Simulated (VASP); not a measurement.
# Si3As (Fm-3m) in VASP: a series of runs, part 2 of 2

VASP 6.6.1. The steps go on from the part before.

### Step 3. Relaxation of cell and atoms, PBE

This run uses another cell than the first one, of 15.49 Å³/atom.

File INCAR:

```
SYSTEM = Si3As
ALGO     = Normal         ! electronic algorithm
EDIFF    = 1E-6           ! SCF threshold, eV
EDIFFG   = -0.04          ! ionic threshold
ENCUT    = 600            ! plane-wave cutoff, eV
GGA      = PE             ! functional
IBRION   = 2              ! ionic algorithm
ISIF     = 3              ! what is computed and relaxed
ISMEAR   = 0              ! smearing method
LASPH    = .TRUE.         ! aspherical terms in the spheres
LCHARG   = .FALSE.        ! write CHGCAR
LREAL    = .FALSE.        ! projectors in reciprocal space
LWAVE    = .FALSE.        ! write WAVECAR
NELM     = 80             ! most SCF steps
NSW      = 90             ! ionic steps
PREC     = Accurate       ! precision mode
SIGMA    = 0.1            ! smearing width, eV
```

File KPOINTS:

```
k-points
0
G
  6 6 6
  0 0 0
```

File POSCAR:

```
Si3As
1.0
    0.0000000000      3.1408403266      3.1408403266
    3.1408403266      0.0000000000      3.1408403266
    3.1408403266      3.1408403266      0.0000000000
Si As
3 1
Direct
    0.2500000000      0.2500000000      0.2500000000
    0.5000000000      0.5000000000      0.5000000000
    0.7500000000      0.7500000000      0.7500000000
    0.0000000000      0.0000000000      0.0000000000
```

Potentials or basis: VASP PAW PBE potentials, release 64 (Si, As).

On the command line:

```bash
$ cat potpaw_PBE.64/Si/POTCAR potpaw_PBE.64/As/POTCAR > POTCAR
$ mpirun -np 1 vasp_std > vasp.out
```

OUTCAR:

```text
SYSTEM = Si3As
   EDIFF = 1E-6
   EDIFFG = -0.04
   ENCUT = 600
   GGA = PE
   IBRION = 2
   ISIF = 3
   ISMEAR = 0
   LASPH = .TRUE.
   LREAL = .FALSE.
   NELM = 80
   NSW = 90
   PREC = Accurate

 ion  position               nearest neighbor table
   1  0.250  0.250  0.250-   4 2.72   4 2.72   4 2.72   2 2.72   4 2.72   2 2.72   2 2.72   2 2.72
                             3 3.14   3 3.14   3 3.14   3 3.14   3 3.14   3 3.14
   2  0.500  0.500  0.500-   1 2.72   1 2.72   1 2.72   1 2.72   3 2.72   3 2.72   3 2.72   3 2.72

   3  0.750  0.750  0.750-   2 2.72   2 2.72   2 2.72   2 2.72   4 2.72   4 2.72   4 2.72   4 2.72
                             1 3.14   1 3.14   1 3.14   1 3.14   1 3.14   1 3.14
   4  0.000  0.000  0.000-   3 2.72   3 2.72   3 2.72   1 2.72   3 2.72   1 2.72   1 2.72   1 2.72

  LATTYP: Found a face centered cubic cell.
 ALAT       =     6.2816806532

  Lattice vectors:

[... 182 lines left out ...]
  Total        1.3971746      1.3971746      1.3971746     -0.0000000     -0.0000000      0.0000000
  in kB       36.1238220     36.1238220     36.1238220     -0.0000000     -0.0000000      0.0000000
  external PRESSURE =      36.1238220 kB  Pullay stress =       0.0000000 kB
[... 63 lines left out ...]
--------------------------------------- Ionic step        3  -------------------------------------------

 number of electron      17.0000000 magnetization

 Free energy of the ion-electron system (eV)
  ---------------------------------------------------
  ext. energy  EPLUGINS =         0.00000000
  ---------------------------------------------------
  free energy    TOTEN  =       -18.78064363 eV

  energy without entropy =      -18.77194771  energy(sigma->0) =      -18.77629567

 E-fermi :   8.7319     XC(G=0): -10.9657

 val. band max:        8.6911534472   @ k =   0.1667   0.1667   0.0000
 cond. band min:       8.7514837822   @ k =  -0.3333   0.1667   0.0000
 fundamental gap:      0.0603303351
 Fermi energy:         8.7319108696

 k-point     1 :       0.0000    0.0000    0.0000
  band No.  band energies     occupation
      1      -5.8631      2.00000
      2       1.9879      2.00000
      3       4.6798      2.00000
      4       5.2636      2.00000
      5       5.2636      2.00000
      6       5.2636      2.00000
      7       6.1468      2.00000
      8       6.1468      2.00000
      9       6.1468      2.00000
     10       7.7812      2.00000
     11       7.7812      2.00000
     12       7.7812      2.00000
[... 254 lines left out ...]
  FREE ENERGIE OF THE ION-ELECTRON SYSTEM (eV)
  ---------------------------------------------------
  free  energy   TOTEN  =       -18.7806436258 eV

  energy  without entropy=      -18.7719477097  energy(sigma->0) =      -18.77629567

 reached required accuracy - stopping structural energy minimisation
```

OSZICAR:

```text
N       E                     dE             d eps       ncg     rms          rms(c)
DAV:   1     0.372516048010E+02    0.37252E+02   -0.74507E+03   384   0.132E+03
DAV:   2    -0.162539273826E+02   -0.53506E+02   -0.50346E+02   496   0.164E+02
DAV:   3    -0.187877452662E+02   -0.25338E+01   -0.24862E+01   508   0.303E+01
[... 21 lines left out ...]
DAV:   2    -0.187813277201E+02    0.15976E-02   -0.23523E-03   436   0.381E-01    0.155E-01
DAV:   3    -0.187806865378E+02    0.64118E-03   -0.14043E-03   400   0.218E-01    0.332E-02
DAV:   4    -0.187806462295E+02    0.40308E-04   -0.11303E-04   452   0.742E-02    0.156E-02
DAV:   5    -0.187806433625E+02    0.28670E-05   -0.14242E-05   428   0.288E-02    0.152E-02
DAV:   6    -0.187806436258E+02   -0.26326E-06   -0.90299E-07   220   0.687E-03
   3 F= -.18780644E+02 E0= -.18776296E+02  d E =-.253000E-01
```

CONTCAR:

```text
Si3As
   1.00000000000000
    -0.0000000000000000    3.1795081051704011    3.1795081051704011
     3.1795081051704011   -0.0000000000000000    3.1795081051704011
     3.1795081051704011    3.1795081051704011   -0.0000000000000000
  Si              As
     3     1
Direct
     0.2500000000000000    0.2500000000000000    0.2500000000000000
     0.5000000000000000    0.5000000000000000    0.5000000000000000
     0.7500000000000000    0.7500000000000000    0.7500000000000000
     0.0000000000000000    0.0000000000000000    0.0000000000000000

  0.00000000E+00  0.00000000E+00  0.00000000E+00
  0.00000000E+00  0.00000000E+00  0.00000000E+00
  0.00000000E+00  0.00000000E+00  0.00000000E+00
  0.00000000E+00  0.00000000E+00  0.00000000E+00
```

Run time: 46 s. Hardware: 1 thread of Oxide Virtual Turin-like, shared host; peak memory 0.18 GiB.

Results:

- Free energy: -18.7806 eV
- Relaxed volume: 16.07 Å³/atom
- Relaxed cell: a = 4.497 Å, b = 4.497 Å, c = 4.497 Å, α = 60.00°, β = 60.00°, γ = 60.00°
- Space group after relaxing (to 0.1 Å): Fm-3m (No. 225)
- Energy gained by relaxing: 6.3 meV/atom
- Ionic steps: 3
- Pressure after relaxing: 0.0 GPa

The path:
```csv
step,energy change (eV),largest force (eV/Å),pressure (GPa),volume (Å³)
1,0.0000,0.0000,3.61,61.97
2,-0.0221,0.0000,-1.17,65.15
3,-0.0253,0.0000,0.01,64.29
```

Final structure:
```
CELL_PARAMETERS angstrom
0.00000 3.17951 3.17951
3.17951 0.00000 3.17951
3.17951 3.17951 0.00000
ATOMIC_POSITIONS crystal
Si 0.25000 0.25000 0.25000
Si 0.50000 0.50000 0.50000
Si 0.75000 0.75000 0.75000
As 0.00000 0.00000 0.00000
```

Caveat: the highest band isn't always empty, so the run may have too few bands.

### Step 4. Single point, PBE

This run uses another cell than the first one, of 15.87 Å³/atom.

File INCAR:

```
SYSTEM = Si3As
ALGO = Normal
EDIFF = 1E-6
ENCUT = 520
GGA = PE
ISIF = 2
ISMEAR = 0
LASPH = .True.
LCHARG = .False.
LREAL = .False.
LWAVE = .False.
NBANDS = 16
NELM = 80
PREC = Accurate
SIGMA = 0.1
```

File KPOINTS:

```
k-points
0
Gamma
  12 12 12
  0 0 0
```

File POSCAR:

```
Si3As
1.0
    0.0000000000      3.1663261045      3.1663261045
    3.1663261045      0.0000000000      3.1663261045
    3.1663261045      3.1663261045      0.0000000000
Si As
3 1
Direct
    0.2500000000      0.2500000000      0.2500000000
    0.5000000000      0.5000000000      0.5000000000
    0.7500000000      0.7500000000      0.7500000000
    0.0000000000      0.0000000000      0.0000000000
```

On the command line:

```bash
$ cat potpaw_PBE.64/Si/POTCAR potpaw_PBE.64/As/POTCAR > POTCAR
$ mpirun -np 1 vasp_std > vasp.out
```

It took 74 s on 1 thread of Oxide Virtual Turin-like, shared host; peak memory 0.21 GiB.

Results (log left out):

```yaml
Free_energy: -18.6943 eV
Pressure: 0.1 GPa
Band_gap_on_the_k_mesh: zero (an odd number of electrons rules out a gap without spin polarisation)
```

Levels at points of the mesh, in eV from the Fermi level:
```
           k point  band 4  band 5  band 6  band 7  band 8  band 9  band 10  band 11  band 12  band 13
(0.00, 0.00, 0.00)   -3.53   -3.53   -3.53   -2.66   -2.66   -2.66    -0.99    -0.99    -0.99    -0.64
(0.50, 0.00, 0.00)   -4.59   -4.42   -4.42   -3.56   -3.56    1.25     1.48     2.62     2.62     3.39
(0.50, 0.50, 0.00)   -6.88   -6.61   -6.61    1.75    1.75    2.70     2.70     2.88     2.95     4.48
```

Caveat: an odd number of electrons without spin polarisation forces a metal; a magnetic or distorted state may lie lower.

### Step 5. Relaxation of cell and atoms, PBE

This run uses another cell than the first one, of 16.10 Å³/atom.

File INCAR:

```
PREC = Accurate
ENCUT = 600
EDIFF = 1E-6
ISMEAR = 0
SIGMA = 0.1
LREAL = False
LASPH = True
NELM = 100
ALGO = Fast
ISIF = 3
LWAVE = False
LCHARG = False
GGA = PE
IBRION = 2
NSW = 100
EDIFFG = -0.01
```

File KPOINTS:

```
regular mesh
0
Gamma
  12 12 12
```

File POSCAR:

```
Si3As
1.0
    0.0000000000      3.1815911343      3.1815911343
    3.1815911343      0.0000000000      3.1815911343
    3.1815911343      3.1815911343      0.0000000000
Si As
3 1
Direct
    0.2500000000      0.2500000000      0.2500000000
    0.5000000000      0.5000000000      0.5000000000
    0.7500000000      0.7500000000      0.7500000000
    0.0000000000      0.0000000000      0.0000000000
```

On the command line:

```bash
$ cat potpaw_PBE.64/Si/POTCAR potpaw_PBE.64/As/POTCAR > POTCAR
$ mpirun -np 1 vasp_std > vasp.out
```

Wall time 2.3 min (1 thread of Oxide Virtual Turin-like, shared host); peak memory 0.23 GiB.

It converged, with:

- Free energy: -18.6938 eV
- Relaxed volume: 15.88 Å³/atom
- Relaxed cell: a = 4.479 Å, b = 4.479 Å, c = 4.479 Å, α = 60.00°, β = 60.00°, γ = 60.00°
- Space group after relaxing (to 0.1 Å): Fm-3m (No. 225)
- Energy gained by relaxing: 0.8 meV/atom
- Ionic steps: 3
- Pressure after relaxing: 0.0 GPa

Step by step:
| step | energy change (eV) | largest force (eV/Å) | pressure (GPa) | volume (Å³) |
| --- | --- | --- | --- | --- |
| 1 | 0.0000 | 0.0000 | -1.10 | 64.41 |
| 2 | -0.0031 | 0.0000 | 0.18 | 63.39 |
| 3 | -0.0031 | 0.0000 | 0.01 | 63.52 |

Final structure:
```xyz
4
Lattice="0.0000 3.1668 3.1668 3.1668 0.0000 3.1668 3.1668 3.1668 0.0000" Properties=species:S:1:pos:R:3 pbc="T T T"
Si    1.5834    1.5834    1.5834
Si    3.1668    3.1668    3.1668
Si    4.7503    4.7503    4.7503
As    0.0000    0.0000    0.0000
```

Levels at points of the mesh, in eV from the Fermi level:
```tsv
k point	band 7	band 8	band 9	band 10	band 11	band 12
(0.00, 0.00, 0.00)	-2.66	-2.66	-2.66	-0.99	-0.99	-0.99
(0.50, 0.00, 0.00)	-3.56	-3.56	1.24	1.48	2.62	2.62
(0.50, 0.50, 0.00)	1.75	1.75	2.69	2.69	2.87	2.95
```

Caveat: the highest band isn't always empty, so the run may have too few bands.

### Step 6. Overview

```csv
task,cell,k mesh,cutoff (eV),pressure (GPa),relaxed volume (Å³/atom)
relaxation of cell and atoms,"relaxed from a = 4.893 Å, angles 60.0°, 4 atoms",4 × 4 × 4,600,0.0,15.54
relaxation of cell and atoms,"relaxed from a = 4.442 Å, angles 60.0°, 4 atoms",6 × 6 × 6,600,0.0,16.07
single point,"a = 4.478 Å, angles 60.0°, 4 atoms",12 × 12 × 12,520,0.1,-
relaxation of cell and atoms,"relaxed from a = 4.499 Å, angles 60.0°, 4 atoms",12 × 12 × 12,600,0.0,15.88
```

Alike in all rows: level PBE; potentials or basis VASP PAW PBE potentials, release 64 (Si, As); no spin polarisation; smearing gaussian 0.1 eV.

Caveats: some runs use coarse meshes; the highest band isn't always empty, so the run may have too few bands (at least some runs); the volume moved by over 15 % at a fixed basis, so the end points are rough (at least some runs); an odd number of electrons without spin polarisation forces a metal (at least some runs); a magnetic or distorted state may lie lower (at least some runs).

Total energies depend on the potentials used, so only differences within one code and one set of settings carry meaning.

A closer look at the VASP input:

There is a warning in the output of some of the VASP runs behind these results:

```
Your highest band is occupied at some k-points! Unless you are
performing a calculation for an insulator or semiconductor, without
unoccupied bands, you have included TOO FEW BANDS!! Please increase
the parameter NBANDS in file INCAR to ensure that the highest band
is unoccupied at all k-points. It is always recommended to include
a few unoccupied bands to accelerate the convergence of
molecular-dynamics runs (even for insulators or semiconductors),
since the presence of unoccupied bands improves wavefunction
prediction and helps to suppress 'band-crossings'.
```

With so few bands the highest one wasn't always empty. A run without an empty band can't tell whether further states should be occupied, and if they should, its results are off.

Each run in the table below was done again with the change shown and all else as before. The warning no longer appears. No other runs are compared here.

| run | change | quantity | first run | second run |
| --- | --- | --- | --- | --- |
| step 3: Si3As, PBE, 6×6×6 mesh | NBANDS default → 18 | energy per atom, σ → 0 (eV) | -4.6941 | -4.6958 |
| Si3As, PBE, 4×4×4 mesh; its input isn't in this part, but step 6 uses its results | NBANDS default → 18 | relaxed volume per atom (Å³) | 15.54 | 15.49 |
| step 5: Si3As, PBE, 12×12×12 mesh | NBANDS default → 18 | energy per atom, σ → 0 (eV) | -4.6716 | -4.6718 |

The values in the table hardly move, which could only be known by checking.

All runs used VASP 6.6.1, the later ones in a build with local bug fixes. The second runs took 22 s to 58 s each on one core of an Intel Xeon, on a shared host.
